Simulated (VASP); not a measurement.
MgO:

```
CELL_PARAMETERS angstrom
2.93802 0.00000 0.00000
-1.46901 2.54440 0.00000
0.00000 0.00000 2.59929
ATOMIC_POSITIONS crystal
Mg 0.00000 0.00000 0.00000
O 0.33333 0.66667 0.50000
```

This cell differs from its parent crystal: strain +0.000 along x and y, -0.030 along z.

Base run:

| Item | Value |
| --- | --- |
| Program | VASP 6.6.1 |
| Functional | LDA |
| Potentials or basis | VASP PAW LDA potentials, release 64 (Mg_sv, O) |
| Cutoff | 600 eV |
| k mesh | 9 × 9 × 8 |
| Occupations | gaussian, width 0.05 eV |
| Spin | no spin polarisation |

Its results: band gap on the k mesh 3.00 eV, indirect (least direct gap 3.35 eV); pressure -4.4 GPa.

The run is repeated on the same cell with these changes: potentials or basis from VASP PAW LDA potentials, release 64 (Mg_sv, O) to VASP PAW LDA potentials, release 64 (Mg, O); cutoff from 600 eV to 520 eV; further incar settings from ALGO = Normal; EDIFF = 1e-06; NBANDS = 15 to ALGO = Normal; EDIFF = 1e-06; NBANDS = 11; valence electrons from 16 to 8. What comes out?

Band gap on the k mesh 2.97 eV, indirect (least direct gap 3.33 eV); pressure -6.3 GPa.

Caveats: the cutoff is under 1.25 times the usual one of these potentials, so pressure, stress and relaxed cells hold a basis-set (Pulay) error (some runs).

A k mesh can miss the band edges.

Checking the settings:

A setting needs another look in one of the VASP runs behind these results (MgO, LDA, 9×9×8 mesh, Mg_sv). ENCUT = 600 eV leaves little margin over the default cutoff (ENMAX) of the Mg_sv potential. An incomplete basis shows most in the stress, where it acts as a false pressure (Pulay stress), and so also in a relaxed cell. The usual choice for stresses is about 1.3 times the largest ENMAX.

So the calculation was run again with this line in the INCAR, and nothing else changed:

```
ENCUT = 650
```

|  | first run | second run |
| --- | --- | --- |
| pressure (GPa) | -4.44 | -4.78 |
| gap on the k mesh (eV) | 3.00 | 2.99 |

With the change the pressure falls by 0.34 GPa. As far as this setting goes, the second run's values are the better ones. The other settings and the input cell are as before, and weren't tested.

Both runs used VASP 6.6.1, the later one in a build with local bug fixes that don't change this comparison. The second took 7.1 s on one core of an Intel Xeon 6975P-C, on a shared host.

The runs were launched with `mpirun -np 1 vasp_std > vasp.out`.
